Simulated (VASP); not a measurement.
# Ru14W (a cell with a defect) in VASP: single point with PBE

Aim: the single point of Ru14W (a cell with a defect) with PBE.

All numbers are computed with VASP 6.6.1; they aren't measurements. Logs are shortened: lines on timing, memory, paths and dates and some standing lists are left out, and cuts for length are marked.

## 1. The cell of the first run

The cell holds a defect, 15 atoms: a = 5.483 Å, b = 5.483 Å, c = 8.709 Å, α = 90.00°, β = 90.00°, γ = 120.00°.

## 2. Single point, PBE

Input file INCAR:

```
  PREC = Accurate
  ENCUT = 400
  EDIFF = 1E-6
  ISMEAR = -1
  SIGMA = 0.5
  LREAL = F
  LASPH = T
  NELM = 120
  ALGO = Normal
  ISIF = 2
  LWAVE = F
  LCHARG = F
  GGA = PE
  NBANDS = 118
  GGA_COMPAT = F
```

Input file KPOINTS:

```
regular mesh
0
Gamma
  4 4 2
```

Input file POSCAR:

```
Ru14W
1.0
    5.4830553700      0.0000000600      0.0000000000
   -2.7415277300      4.7484652100      0.0000000000
    0.0000000000      0.0000000000      8.7086425000
Ru W
14 1
Direct
    0.1710260521      0.3303823278      0.1237266313
    0.3357289098      0.1657011150      0.8730202210
    0.1701601210      0.8401455656      0.1244823174
    0.3313973207      0.6668135577      0.3710491044
    0.1691711121      0.8376889824      0.6193562315
    0.3329863904      0.6655977964      0.8720982633
    0.6612679543      0.3312032185      0.1244602704
    0.8345304740      0.1698329701      0.3710497934
    0.6638554996      0.3322273388      0.6194617588
    0.8358642519      0.1683659697      0.8721232959
    0.6685715995      0.8327039970      0.1233245021
    0.8359603920      0.6653754024      0.3714854525
    0.6692093930      0.8321065408      0.6209658968
    0.8360367261      0.6653591866      0.8720220172
    0.1729880156      0.3282479540      0.6171897629
```

Potentials or basis: VASP PAW PBE potentials, release 64 (Ru_pv, W_sv).

Started as:

```console
$ cat potpaw_PBE.64/Ru_pv/POTCAR potpaw_PBE.64/W_sv/POTCAR > POTCAR
$ mpirun -np 1 vasp_std > vasp.out
```

OUTCAR:

```text
PREC = Accurate
   ENCUT = 400
   EDIFF = 1E-6
   ISMEAR = -1
   LREAL = F
   LASPH = T
   NELM = 120
   ISIF = 2
   GGA = PE

 ion  position               nearest neighbor table
   1  0.171  0.330  0.124-   4 2.68   8 2.68   3 2.69   2 2.69   7 2.69  10 2.71   6 2.71  11 2.74
                            11 2.74   7 2.80   3 2.80
   2  0.336  0.166  0.873-   7 2.68   3 2.68   1 2.69   9 2.70   5 2.70  15 2.71   6 2.73  10 2.74
                            14 2.74  14 2.74  10 2.75   6 2.75
   3  0.170  0.840  0.124-   4 2.67  12 2.67   2 2.68   1 2.69   7 2.69  14 2.71   6 2.72  11 2.73
                            11 2.75   7 2.79   1 2.80
   4  0.331  0.667  0.371-   3 2.67   5 2.68  15 2.68   1 2.68  11 2.69  13 2.70  12 2.71   8 2.72
                             8 2.76  12 2.77
   5  0.169  0.838  0.619-  12 2.68   4 2.68  15 2.68   2 2.70  14 2.71   9 2.71   6 2.72  13 2.73
                            13 2.76   9 2.77  15 2.80
   6  0.333  0.666  0.872-  11 2.71  13 2.71   1 2.71   5 2.72   3 2.72  14 2.72  10 2.73   2 2.73
                            15 2.74   2 2.75  10 2.76  14 2.76
   7  0.661  0.331  0.124-   8 2.67  12 2.67   2 2.68   1 2.69   3 2.69  14 2.71  10 2.72  11 2.73
                            11 2.75   3 2.79   1 2.80
   8  0.835  0.170  0.371-   7 2.67  15 2.68   9 2.68   1 2.68  11 2.69  13 2.70  12 2.71   4 2.72
                             4 2.76  12 2.77
   9  0.664  0.332  0.619-  12 2.68   8 2.68  15 2.68   2 2.70  14 2.71   5 2.71  10 2.72  13 2.73
                            13 2.76   5 2.77  15 2.80
  10  0.836  0.168  0.872-  11 2.71  13 2.71   1 2.71   9 2.72   7 2.72  14 2.72   6 2.73   2 2.74
                            15 2.74   2 2.75   6 2.76  14 2.76
  11  0.669  0.833  0.123-  12 2.68   8 2.69   4 2.69  14 2.71   6 2.71  10 2.71   7 2.73   3 2.73
                             1 2.74   1 2.74   3 2.75   7 2.75
  12  0.836  0.665  0.371-   3 2.67   7 2.67   5 2.68   9 2.68  11 2.68  13 2.69   4 2.71   8 2.71
                             8 2.77   4 2.77
  13  0.669  0.832  0.621-  12 2.69  14 2.70   8 2.70   4 2.70   6 2.71  10 2.71   5 2.73   9 2.73
                            15 2.74  15 2.74   9 2.76   5 2.76
  14  0.836  0.665  0.872-  13 2.70  11 2.71   9 2.71   5 2.71   7 2.71   3 2.71   6 2.72  10 2.72
                             2 2.74   2 2.74  10 2.76   6 2.76
  15  0.173  0.328  0.617-   5 2.68   8 2.68   4 2.68   9 2.68   2 2.71  10 2.74   6 2.74  13 2.74
                            13 2.74   9 2.80   5 2.80

  LATTYP: Found a hexagonal cell.
 ALAT       =     5.4830553700
 C/A-ratio  =     1.5882827935

  Lattice vectors:

 A1 = (   5.4830553700,   0.0000000600,   0.0000000000)
 A2 = (  -2.7415277300,   4.7484652100,   0.0000000000)
 A3 = (   0.0000000000,   0.0000000000,   8.7086425000)

Analysis of symmetry for initial positions (statically):
=====================================================================
 Subroutine PRICEL returns:
 Original cell was already a primitive cell.

 Routine SETGRP: Setting up the symmetry group for a
 hexagonal supercell.

 Subroutine GETGRP returns: Found  1 space group operations
 (whereof  1 operations were pure point group operations)
 out of a pool of 24 trial point group operations.

The static configuration has the point symmetry C_1 .

Analysis of symmetry for dynamics (positions and initial velocities):
=====================================================================
 Subroutine PRICEL returns:
 Original cell was already a primitive cell.

 Routine SETGRP: Setting up the symmetry group for a
 hexagonal supercell.

 Subroutine GETGRP returns: Found  1 space group operations
 (whereof  1 operations were pure point group operations)
 out of a pool of 24 trial point group operations.

The dynamic configuration has the point symmetry C_1 .

 Subroutine INISYM returns: Found  1 space group operations
 (whereof  1 operations are pure point group operations),
 and found     1 'primitive' translations

----------------------------------------------------------------------------------------

                                     Primitive cell

  volume of cell :     226.7391

  direct lattice vectors                    reciprocal lattice vectors
     5.483055370  0.000000060  0.000000000     0.182380065  0.105297182  0.000000000
[... 53 lines left out ...]
    -0.000000001  0.052648590  0.000000000     0.000000000  0.250000000  0.000000000
     0.000000000  0.000000000  0.057414230     0.000000000  0.000000000  0.500000000

  Length of vectors
     0.052648590  0.052648590  0.057414230

  Shift w.r.t. Gamma in fractional coordinates (k-lattice)
     0.000000000  0.000000000  0.000000000

 Subroutine IBZKPT returns following result:
 ===========================================

 Found     20 irreducible k-points:

 Following reciprocal coordinates:
            Coordinates               Weight
  0.000000  0.000000  0.000000      1.000000
  0.250000  0.000000  0.000000      2.000000
  0.000000  0.250000  0.000000      2.000000
 -0.250000  0.250000  0.000000      2.000000
  0.500000  0.000000  0.000000      1.000000
  0.000000  0.500000  0.000000      1.000000
[... 12 lines left out ...]
 -0.250000  0.500000  0.500000      2.000000
  0.500000  0.250000  0.500000      2.000000
   k-points           NKPTS =     20   k-points in BZ     NKDIM =     20   number of bands    NBANDS=    118
   number of dos      NEDOS =    301   number of ions     NIONS =     15
   total plane-waves  NPLWV =  77760
   dimension x,y,z NGX =    36 NGY =   36 NGZ =   60
   dimension x,y,z NGXF=    72 NGYF=   72 NGZF=  120
   ions per type =              14   1
   NGX,Y,Z   is equivalent  to a cutoff of  10.92, 10.92, 11.45 a.u.
   NGXF,Y,Z  is equivalent  to a cutoff of  21.83, 21.83, 22.91 a.u.
 SYSTEM =  unknown system
   PREC   = accura    normal or accurate (medium, high low for compatibility)
   ISTART =      0    job   : 0-new  1-cont  2-samecut
   ICHARG =      2    charge: 1-file 2-atom 10-const
   ISPIN  =      1    spin polarized calculation?
   LNONCOLLINEAR =      F non collinear calculations
   LSORBIT =      F    spin-orbit coupling
   LASPH  =      T    aspherical Exc in radial PAW
   ENCUT  =  400.0 eV  29.40 Ry    5.42 a.u.   8.94  8.94 14.20*2*pi/ulx,y,z
   NELM   =    120;   NELMIN=  2; NELMDL= -5     # of ELM steps
   EDIFF  = 0.1E-05   stopping-criterion for ELM
   LREAL  =      F    real-space projection
   EDIFFG = 0.1E-04   stopping-criterion for IOM
   NSW    =      0    number of steps for IOM
   IBRION =     -1    ionic relax: 0-MD 1-quasi-New 2-CG
   NFREE  =      0    steps in history (QN), initial steepest desc. (CG)
   ISIF   =      2    stress and relaxation
   ISYM   =      2    0-nonsym 1-usesym 2-fastsym
   POTIM  = 0.5000    time-step for ionic-motion
   TEBEG  =    0.0;   TEEND  =   0.0 temperature during run
   PSTRESS=    0.0 pullay stress
   NELECT =     210.0000    total number of electrons
   NUPDOWN=      -1.0000    fix difference up-down
   EMIN   =  10.00;   EMAX   =-10.00  energy-range for DOS
   EFERMI =   0.00;   METHOD = LEGACY
   ISMEAR =    -1;   SIGMA  =   0.50  broadening in eV -4-tet -1-fermi 0-gaus
   EFERMI_NEDOS =   21; number of points for ismear=-14 and -15
   IALGO  =     38    algorithm
   IMIX   =      4    mixing-type and parameters
     AMIX     =   0.40;   BMIX     =  1.00
     AMIX_MAG =   1.60;   BMIX_MAG =  1.00
  volume/ion in A,a.u.               =      15.12       102.01
  Fermi-wavevector in a.u.,A,eV,Ry     =   1.595778  3.015583 34.647337  2.546507
  Thomas-Fermi vector in A             =   2.693644
   LORBIT       =      0    0 simple, 1 ext, 2 COOP (PROOUT), +10 PAW based schemes
   GGA     = PE    functional components
   LHFCALC =     F    Hartree Fock is set to
   AEXX    =    0.0000 exact exchange contribution
   IVDW    =     0    specifies the selected vdW correction
   LEPSILON=     F    determine dielectric tensor
   LRPA    =     F    only Hartree local field effects (RPA)
 non-spin polarized calculation
  energy-cutoff  :      400.00
  volume of cell :      226.74
 maximum number of plane-waves:      4145
   NGX = 17   NGY = 17   NGZ = 29

 number of electron     209.9999948 magnetization

 Free energy of the ion-electron system (eV)
  ---------------------------------------------------
  ext. energy  EPLUGINS =         0.00000000
  ---------------------------------------------------
  free energy    TOTEN  =      -146.00463195 eV

  energy without entropy =     -132.68783724  energy(sigma->0) =     -139.34623459

 E-fermi :  11.1328     XC(G=0): -13.4050

 val. band max:       11.1247552812   @ k =   0.5000   0.2500   0.5000
 cond. band min:      11.1428254007   @ k =   0.2500   0.2500   0.0000
 fundamental gap:      0.0180701195
 Fermi energy:        11.1328496511

 k-point     1 :       0.0000    0.0000    0.0000
  band No.  band energies     occupation
      1     -63.1139      2.00000
      2     -32.2294      2.00000
      3     -32.2020      2.00000
      4     -32.1829      2.00000
      5     -32.1799      2.00000
      6     -32.1360      2.00000
[... 2389 lines left out ...]
    116      12.0687      0.26671
    117      12.1120      0.24731
 [bands above 117 left out]

------------------------ aborting loop because EDIFF is reached ----------------------------------------

  FORCE on cell =-STRESS in cart. coord.  units (eV):
  Direction    XX          YY          ZZ          XY          YZ          ZX
  --------------------------------------------------------------------------------------
  -------------------------------------------------------------------------------------
  Total       -4.9833707     -4.9716764     -7.8927298      0.0176554     -0.2923177      0.5194755
  in kB      -35.2133559    -35.1307221    -55.7713887      0.1247564     -2.0655673      3.6707034
  external PRESSURE =     -42.0384889 kB  Pullay stress =       0.0000000 kB

 VOLUME and BASIS-vectors are now :
 -----------------------------------------------------------------------------
  energy-cutoff  :      400.00
  volume of cell :      226.74
      direct lattice vectors                 reciprocal lattice vectors
     5.483055370  0.000000060  0.000000000     0.182380065  0.105297182  0.000000000
    -2.741527730  4.748465210  0.000000000    -0.000000002  0.210594360  0.000000000
     0.000000000  0.000000000  8.708642500     0.000000000  0.000000000  0.114828459

 POSITION                                       TOTAL-FORCE (eV/Angst)
 -----------------------------------------------------------------------------------
      0.03199      1.56881      1.07749         0.005711     -0.004594      0.006757
      1.38655      0.78683      7.60282        -0.002445      0.001471     -0.010280
     -1.37029      3.98940      1.08407         0.000796      0.000458      0.002185
     -0.01102      3.16634      3.23133         0.020595      0.023057      0.010492
     -1.36897      3.97774      5.39375        -0.011789     -0.012168      0.001601
      0.00103      3.16057      7.59479         0.003606     -0.015784     -0.017176
      2.71777      1.57271      1.08388         0.000161     -0.001460      0.004372
      4.11017      0.80645      3.23134        -0.011850     -0.025172      0.009348
      2.72915      1.57757      5.39467         0.000138      0.016959     -0.004244
      4.12151      0.79948      7.59501         0.012341      0.004365     -0.017285
      1.38293      3.95407      1.07399        -0.002436      0.002755      0.008070
      2.75947      3.15951      3.23513        -0.014365      0.006113      0.008363
      1.38807      3.95123      5.40777        -0.000826     -0.001658     -0.005214
      2.75994      3.15943      7.59413        -0.006305      0.004582      0.004701
      0.04860      1.55867      5.37488         0.006667      0.001077     -0.001689
 -----------------------------------------------------------------------------------
    total drift:                                0.000933      0.000133      0.002337

  FREE ENERGIE OF THE ION-ELECTRON SYSTEM (eV)
  ---------------------------------------------------
  free  energy   TOTEN  =      -146.0046319480 eV

  energy  without entropy=     -132.6878372402  energy(sigma->0) =     -139.34623459
```

It took 22 min on 1 thread of AMD EPYC 7R13 (Zen 3), shared host; peak memory 0.39 GiB.

What came out:

| Item | Value |
| --- | --- |
| Free energy | -146.0046 eV |
| Pressure | -4.2 GPa |
| Largest force | 0.033 eV/Å |
| Band gap on the k mesh | zero (band 105 reaches 11.98 eV, above the bottom of band 106 at 10.78 eV) |

Forces on the atoms (eV/Å):
```
Ru   0.006 -0.005  0.007
Ru  -0.002  0.001 -0.010
Ru   0.001  0.000  0.002
Ru   0.021  0.023  0.010
Ru  -0.012 -0.012  0.002
Ru   0.004 -0.016 -0.017
Ru   0.000 -0.001  0.004
Ru  -0.012 -0.025  0.009
Ru   0.000  0.017 -0.004
Ru   0.012  0.004 -0.017
Ru  -0.002  0.003  0.008
Ru  -0.014  0.006  0.008
Ru  -0.001 -0.002 -0.005
Ru  -0.006  0.005  0.005
W    0.007  0.001 -0.002
```

Stress tensor (GPa, compression positive):
```
-3.52  0.01  0.37
 0.01 -3.51 -0.21
 0.37 -0.21 -5.58
```

Caveat: the k points lie up to 0.36 Å⁻¹ apart; spin-orbit coupling is left out, which moves the levels of the heavy elements.

The «fundamental gap» in VASP's log is the distance between the sampled levels on either side of the Fermi energy, which even a metal has on a finite mesh.

A second look at the settings:

There is a warning in the output of the VASP run above:

```
Your highest band is occupied at some k-points! Unless you are
performing a calculation for an insulator or semiconductor, without
unoccupied bands, you have included TOO FEW BANDS!! Please increase
the parameter NBANDS in file INCAR to ensure that the highest band
is unoccupied at all k-points. It is always recommended to include
a few unoccupied bands to accelerate the convergence of
molecular-dynamics runs (even for insulators or semiconductors),
since the presence of unoccupied bands improves wavefunction
prediction and helps to suppress 'band-crossings'.
```

With 118 bands the highest one wasn't always empty. A run without an empty band can't tell whether further states should be occupied, and if they should, its results are off.

The run was repeated with this line in the INCAR, and nothing else changed:

```
NBANDS = 166
```

The warning no longer appears.

|  | first run | second run |
| --- | --- | --- |
| energy per atom, σ → 0 (eV) | -9.2897 | -9.2696 |
| pressure (GPa) | -4.20 | -3.32 |
| largest force on an atom (eV/Å) | 0.033 | 0.024 |

With the change the energy per atom rises by 0.0201 eV and the pressure rises by 0.88 GPa. As far as this setting goes, the second run's values are the better ones. The other settings and the input cell are as before, and weren't tested.

Both runs used VASP 6.6.1, the later one in a build with local bug fixes that don't change this comparison. The second took 8.3 min on one core of an Intel Xeon 6975P-C, on a shared host.
